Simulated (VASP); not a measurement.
# Ga3Sb (P1) in VASP: relaxation of cell and atoms with PBE

Aim: the relaxation of cell and atoms of Ga3Sb with PBE.

Program: VASP 6.6.1. These are calculated values, not measurements. Logs are shortened: lines on timing, memory, paths and dates and some standing lists are left out, and cuts for length are marked.

### 1 Starting point

The typed cell holds 8 atoms: a = 4.133 Å, b = 5.053 Å, c = 8.437 Å, α = 90.46°, β = 92.23°, γ = 92.15°.

The cell was built by a generator and needn't be a form met in nature.

### 2 Relaxation of cell and atoms, PBE

INCAR

```
SYSTEM = Ga3Sb
ALGO = Fast
EDIFF = 1E-5
EDIFFG = -0.03
ENCUT = 520
GGA = PE
IBRION = 2
ISIF = 3
ISMEAR = 0
ISYM = 0
KPAR = 4
LASPH = .TRUE.
LCHARG = .FALSE.
LREAL = Auto
LWAVE = .FALSE.
NELM = 80
NSW = 110
PREC = Normal
SIGMA = 0.15
```

KPOINTS

```
k-points
0
G
  6 5 3
  0 0 0
```

POSCAR

```
Ga3Sb
1.0
    4.1322393500      0.0431857700     -0.0185175700
   -0.2424032500      5.0475440000      0.0213909600
   -0.2897827000     -0.1168413400      8.4312421500
Ga Sb
6 2
Direct
    0.9774619400      0.5010840700      0.2596077300
    0.0784080100      0.4949152000      0.7778724600
    0.6066656000      0.4997566800      0.9966298500
    0.5271337500      0.5050230000      0.5116150400
    0.9336409700      0.9436740300      0.0066986400
    0.9721132800      0.8727344700      0.5036809900
    0.5064352800      0.0488924600      0.2529908900
    0.5076167900      0.0581706400      0.7334517700
```

Potentials or basis: VASP PAW PBE potentials, release 64 (Ga_d, Sb).

Command:

```console
$ cat potpaw_PBE.64/Ga_d/POTCAR potpaw_PBE.64/Sb/POTCAR > POTCAR
$ mpirun -np 4 vasp_std > vasp.out
```

OUTCAR:

```text
SYSTEM = Ga3Sb
   EDIFF = 1E-5
   EDIFFG = -0.03
   ENCUT = 520
   GGA = PE
   IBRION = 2
   ISIF = 3
   ISMEAR = 0
   ISYM = 0
   LASPH = .TRUE.
   LREAL = Auto
   NELM = 80
   NSW = 110
   PREC = Normal

 ion  position               nearest neighbor table
   1  0.977  0.501  0.260-   3 2.65   6 2.78   4 2.88   7 2.94   7 3.22
   2  0.078  0.495  0.778-   3 2.74   3 2.80   8 2.91   8 3.18   8 3.33
   3  0.607  0.500  0.997-   5 2.57   1 2.65   2 2.74   2 2.80   8 3.14   7 3.18
   4  0.527  0.505  0.512-   6 2.57   1 2.88   8 2.95   7 3.16
   5  0.934  0.944  0.007-   3 2.57   7 2.84   8 2.92   7 3.12
   6  0.972  0.873  0.504-   4 2.57   1 2.78   8 2.95   7 2.97   8 3.00   7 3.22
   7  0.506  0.049  0.253-   5 2.84   1 2.94   6 2.97   5 3.12   4 3.16   3 3.18   1 3.22   6 3.22

   8  0.508  0.058  0.733-   2 2.91   5 2.92   4 2.95   6 2.95   6 3.00   3 3.14   2 3.18   2 3.33

IMPORTANT INFORMATION: All symmetrisations will be switched off!
NOSYMM: (Re-)initialisation of all symmetry stuff for point group C_1.

----------------------------------------------------------------------------------------

                                     Primitive cell

  volume of cell :     175.9267

  direct lattice vectors                    reciprocal lattice vectors
     4.132239350  0.043185770 -0.018517570     0.241916473  0.011581880  0.008475199
    -0.242403250  5.047544000  0.021390960    -0.002057369  0.198006021  0.002673283
    -0.289782700 -0.116841340  8.431242150     0.000536542 -0.000476925  0.118618317

  length of vectors
     4.132506498  5.053406509  8.437029697     0.242341801  0.198034753  0.118620489

  position of ions in fractional coordinates (direct lattice)
     0.977461940  0.501084070  0.259607730
     0.078408010  0.494915200  0.777872460
     0.606665600  0.499756680  0.996629850
     0.527133750  0.505023000  0.511615040
     0.933640970  0.943674030  0.006698640
     0.972113280  0.872734470  0.503680990
     0.506435280  0.048892460  0.252990890
     0.507616790  0.058170640  0.733451770

  ion indices of the primitive-cell ions
   primitive index   ion index
                 1           1
                 2           2
                 3           3
                 4           4
                 5           5
                 6           6
                 7           7
                 8           8

----------------------------------------------------------------------------------------

 KPOINTS: k-points

Automatic generation of k-mesh.
 Grid dimensions read from file:
 generate k-points for:    6    5    3

 Generating k-lattice:

  Cartesian coordinates                     Fractional coordinates (reciprocal lattice)
     0.040319412  0.001930313  0.001412533     0.166666667 -0.000000000  0.000000000
    -0.000411474  0.039601204  0.000534657     0.000000000  0.200000000 -0.000000000
     0.000178847 -0.000158975  0.039539439     0.000000000  0.000000000  0.333333333

  Length of vectors
     0.040390300  0.039606951  0.039540163

  Shift w.r.t. Gamma in fractional coordinates (k-lattice)
     0.000000000  0.000000000  0.000000000

 Subroutine IBZKPT returns following result:
 ===========================================

 Found     46 irreducible k-points:

 Following reciprocal coordinates:
            Coordinates               Weight
  0.000000  0.000000  0.000000      1.000000
  0.166667 -0.000000 -0.000000      2.000000
  0.333333 -0.000000  0.000000      2.000000
  0.500000 -0.000000 -0.000000      1.000000
  0.000000  0.200000 -0.000000      2.000000
  0.166667  0.200000  0.000000      2.000000
[... 16 lines left out ...]
  0.000000  0.200000  0.333333      2.000000
  0.166667  0.200000  0.333333      2.000000
 [... further k-points ...]
   k-points           NKPTS =     46   k-points in BZ     NKDIM =     46   number of bands    NBANDS=     52
   number of dos      NEDOS =    301   number of ions     NIONS =      8
   total plane-waves  NPLWV =  32256
   dimension x,y,z NGX =    24 NGY =   28 NGZ =   48
   dimension x,y,z NGXF=    48 NGYF=   56 NGZF=   96
   ions per type =               6   2
   NGX,Y,Z   is equivalent  to a cutoff of   9.65,  9.21,  9.46 a.u.
   NGXF,Y,Z  is equivalent  to a cutoff of  19.31, 18.42, 18.92 a.u.
 SYSTEM =  Ga3Sb
   PREC   = normal    normal or accurate (medium, high low for compatibility)
   ISTART =      0    job   : 0-new  1-cont  2-samecut
   ICHARG =      2    charge: 1-file 2-atom 10-const
   ISPIN  =      1    spin polarized calculation?
   LNONCOLLINEAR =      F non collinear calculations
   LSORBIT =      F    spin-orbit coupling
   LASPH  =      T    aspherical Exc in radial PAW
   ENCUT  =  520.0 eV  38.22 Ry    6.18 a.u.   7.68  9.40 15.69*2*pi/ulx,y,z
   NELM   =     80;   NELMIN=  2; NELMDL= -5     # of ELM steps
   EDIFF  = 0.1E-04   stopping-criterion for ELM
   LREAL  =      T    real-space projection
   EDIFFG = -.3E-01   stopping-criterion for IOM
   NSW    =    110    number of steps for IOM
   IBRION =      2    ionic relax: 0-MD 1-quasi-New 2-CG
   NFREE  =      1    steps in history (QN), initial steepest desc. (CG)
   ISIF   =      3    stress and relaxation
   ISYM   =      0    0-nonsym 1-usesym 2-fastsym
   POTIM  = 0.5000    time-step for ionic-motion
   TEBEG  =    0.0;   TEEND  =   0.0 temperature during run
   PSTRESS=    0.0 pullay stress
   NELECT =      88.0000    total number of electrons
   NUPDOWN=      -1.0000    fix difference up-down
   EMIN   =  10.00;   EMAX   =-10.00  energy-range for DOS
   EFERMI =   0.00;   METHOD = LEGACY
   ISMEAR =     0;   SIGMA  =   0.15  broadening in eV -4-tet -1-fermi 0-gaus
   EFERMI_NEDOS =   21; number of points for ismear=-14 and -15
   IALGO  =     68    algorithm
   IMIX   =      4    mixing-type and parameters
     AMIX     =   0.40;   BMIX     =  1.00
     AMIX_MAG =   1.60;   BMIX_MAG =  1.00
  volume/ion in A,a.u.               =      21.99       148.40
  Fermi-wavevector in a.u.,A,eV,Ry     =   1.299546  2.455787 22.977804  1.688821
  Thomas-Fermi vector in A             =   2.430803
   LORBIT       =      0    0 simple, 1 ext, 2 COOP (PROOUT), +10 PAW based schemes
   GGA     = PE    functional components
   LHFCALC =     F    Hartree Fock is set to
   AEXX    =    0.0000 exact exchange contribution
   IVDW    =     0    specifies the selected vdW correction
   LEPSILON=     F    determine dielectric tensor
   LRPA    =     F    only Hartree local field effects (RPA)
 conjugate gradient relaxation of ions
 non-spin polarized calculation
 RMM-DIIS sequential band-by-band and
 Gauss-broadening in eV      SIGMA  =   0.15
  energy-cutoff  :      520.00
  volume of cell :      175.93
 maximum number of plane-waves:      4755
   NGX = 15   NGY = 19   NGZ = 31

--------------------------------------- Ionic step        1  -------------------------------------------

 number of electron      88.0000099 magnetization

 Free energy of the ion-electron system (eV)
  ---------------------------------------------------
  entropy T*S    EENTRO =        -0.03944568
  ext. energy  EPLUGINS =         0.00000000
  ---------------------------------------------------
  free energy    TOTEN  =       -24.85691530 eV

  energy without entropy =      -24.81746961  energy(sigma->0) =      -24.83719246

------------------------ aborting loop because EDIFF is reached ----------------------------------------

  FORCE on cell =-STRESS in cart. coord.  units (eV):
  Direction    XX          YY          ZZ          XY          YZ          ZX
  --------------------------------------------------------------------------------------
  -------------------------------------------------------------------------------------
  Total        1.7793441      2.3449743      0.9837871      1.0132694      0.1165587     -1.0595070
  in kB       16.2046174     21.3558535      8.9594218      9.2279193      1.0615084     -9.6490082
  external PRESSURE =      15.5066309 kB  Pullay stress =       0.0000000 kB
[... 107 lines left out ...]
  FREE ENERGIE OF THE ION-ELECTRON SYSTEM (eV)
  ---------------------------------------------------
  free  energy   TOTEN  =       -25.0470096185 eV

  energy  without entropy=      -25.0081015641  energy(sigma->0) =      -25.02755559

[... ionic steps 4 to 41 ...]

--------------------------------------- Ionic step       42  -------------------------------------------

 number of electron      88.0000108 magnetization

------------------------ aborting loop because EDIFF is reached ----------------------------------------

  FORCE on cell =-STRESS in cart. coord.  units (eV):
  Direction    XX          YY          ZZ          XY          YZ          ZX
  --------------------------------------------------------------------------------------
  -------------------------------------------------------------------------------------
  Total        0.3523087      0.4392478      0.3710807      0.0164489     -0.0172429     -0.0077639
  in kB        3.1905422      3.9778707      3.3605431      0.1489625     -0.1561533     -0.0703102
  external PRESSURE =       3.5096520 kB  Pullay stress =       0.0000000 kB
[... 69 lines left out ...]
  energy  without entropy=      -25.1945004432  energy(sigma->0) =      -25.20982022

--------------------------------------- Ionic step       44  -------------------------------------------

 number of electron      88.0000108 magnetization

 Free energy of the ion-electron system (eV)
  ---------------------------------------------------
  entropy T*S    EENTRO =        -0.03056930
  ext. energy  EPLUGINS =         0.00000000
  ---------------------------------------------------
  free energy    TOTEN  =       -25.22543668 eV

  energy without entropy =      -25.19486738  energy(sigma->0) =      -25.21015203

 E-fermi :   5.8940     XC(G=0): -10.4470

 val. band max:        5.8652739818   @ k =   0.1667   0.0000   0.3333
 cond. band min:       5.8953235909   @ k =   0.1667   0.4000   0.0000
 fundamental gap:      0.0300496091
 Fermi energy:         5.8939519746

 k-point     1 :       0.0000    0.0000    0.0000
  band No.  band energies     occupation
      1      -9.1417      2.00000
      2      -9.0974      2.00000
      3      -9.0729      2.00000
      4      -9.0625      2.00000
      5      -9.0500      2.00000
      6      -9.0459      2.00000
[... 1309 lines left out ...]
     51       9.0172      0.00000
     52       9.3445      0.00000

 [... further k-points ...]
[... 5 lines left out ...]
  --------------------------------------------------------------------------------------
  -------------------------------------------------------------------------------------
  Total        0.0942799      0.1982725      0.1090174      0.0249161     -0.0216794     -0.0092064
  in kB        0.8530904      1.7940650      0.9864424      0.2254532     -0.1961658     -0.0833037
  external PRESSURE =       1.2111992 kB  Pullay stress =       0.0000000 kB
[... 23 lines left out ...]
  FREE ENERGIE OF THE ION-ELECTRON SYSTEM (eV)
  ---------------------------------------------------
  free  energy   TOTEN  =       -25.2254366801 eV

  energy  without entropy=      -25.1948673753  energy(sigma->0) =      -25.21015203

 reached required accuracy - stopping structural energy minimisation
```

Run time: 14 min. Hardware: 4 MPI ranks of Intel Xeon Platinum 8488C (Sapphire Rapids), shared host; peak memory 0.34 GiB.

What came out:

- Free energy: -25.2254 eV
- Relaxed volume: 22.13 Å³/atom
- Relaxed cell: a = 4.171 Å, b = 5.077 Å, c = 8.369 Å, α = 90.05°, β = 92.40°, γ = 90.97°
- Space group after relaxing (to 0.05 Å): P1 (No. 1)
- Energy gained by relaxing: 46.1 meV/atom
- Ionic steps: 44
- Pressure after relaxing: 0.1 GPa
- Largest force after relaxing: 0.024 eV/Å
- Band gap on the k mesh: none (metal or under the smearing width)

Forces in eV/Å, atoms in the order of the input:
```
Ga   0.002 -0.002 -0.002
Ga  -0.002 -0.016 -0.004
Ga  -0.012  0.011 -0.001
Ga  -0.001  0.003  0.000
Ga  -0.004 -0.016 -0.001
Ga   0.000  0.001  0.000
Sb   0.021  0.012  0.005
Sb  -0.004  0.007  0.004
```

Stress tensor (GPa, compression positive):
```
 0.09  0.02 -0.01
 0.02  0.18 -0.02
-0.01 -0.02  0.10
```

The path:
```
step  energy change (eV)  largest force (eV/Å)  pressure (GPa)  volume (Å³)
   1              0.0000                0.8528            1.55       175.93
   3             -0.1901                0.3311           -1.48       185.64
   5             -0.2675                0.2996            0.24       178.06
   7             -0.3133                0.1788            0.17       177.45
   9             -0.3194                0.1896            0.31       177.08
  11             -0.3332                0.1160           -0.51       180.58
  13             -0.3460                0.0779           -0.20       178.92
  15             -0.3532                0.0848            0.04       177.65
  17             -0.3571                0.0941            0.06       177.42
  19             -0.3579                0.1130            0.05       177.32
  21             -0.3615                0.0831            0.28       176.87
  23             -0.3645                0.0598           -0.15       178.04
  25             -0.3641                0.0552            0.19       175.84
  27             -0.3652                0.0855            0.16       176.63
  29             -0.3653                0.0594            0.16       176.89
  31             -0.3662                0.0486            0.00       177.06
  33             -0.3675                0.0436            0.10       176.82
  35             -0.3676                0.0465            0.18       176.86
  37             -0.3679                0.0477            0.12       177.44
  39             -0.3679                0.0557            0.01       177.50
  41             -0.3679                0.0484           -0.14       177.51
  43             -0.3682                0.0475            0.14       177.10
  44             -0.3685                0.0243            0.12       177.07
```

Final structure:
```xyz
8
Lattice="4.1702 0.0865 -0.0220 -0.1913 5.0737 0.0426 -0.3047 -0.0884 8.3630" Properties=species:S:1:pos:R:3 pbc="T T T"
Ga   -0.0310    2.5361    2.1694
Ga   -0.1736    2.4763    6.4767
Ga    2.2056    2.5458    0.0525
Ga    1.9522    2.4552    4.3231
Ga    3.9627    4.8539    0.0311
Ga    3.8030    4.5942    4.1830
Sb    1.9651    0.3585    2.0855
Sb    1.7756    0.1767    6.2003
```

Levels at points of the mesh, in eV from the Fermi level:
```
           k point  band 42  band 43  band 44  band 45  band 46  band 47
(0.00, 0.00, 0.00)    -1.79    -1.59    -0.70     0.60     1.48     1.58
(0.50, 0.00, 0.00)    -1.19    -1.00    -0.78    -0.49    -0.39     0.29
```

The «fundamental gap» in VASP's log is the distance between the sampled levels on either side of the Fermi energy, which even a metal has on a finite mesh.

Refining the calculation:

There is a warning in the output of the VASP run above:

```
You have a (more or less) 'small supercell' and for smaller cells
it is recommended to use the reciprocal-space projection scheme!
The real-space optimization is not efficient for small cells and it
is also less accurate ...
Therefore, set LREAL=.FALSE. in the INCAR file.
```

LREAL = Auto evaluates the projectors on a real-space grid. That approximation is meant to save time in large cells, and LREAL = .FALSE. avoids its error.

The run was repeated with this line in the INCAR, and nothing else changed:

```
LREAL = .FALSE.
```

The warning no longer appears.

|  | first run | second run |
| --- | --- | --- |
| energy per atom, σ → 0 (eV) | -3.1513 | -3.1516 |
| relaxed volume per atom (Å³) | 22.13 | 22.15 |
| relaxed length of the first cell vector (Å) | 4.171 | 4.168 |
| relaxed length of the second cell vector (Å) | 5.077 | 5.095 |
| relaxed length of the third cell vector (Å) | 8.369 | 8.352 |

Here the values hardly move, which could only be known by checking.

Both runs used VASP 6.6.1, the later one in a build with local bug fixes. The second took 49 min on one core of an Intel Xeon 6975P-C, on a shared host.
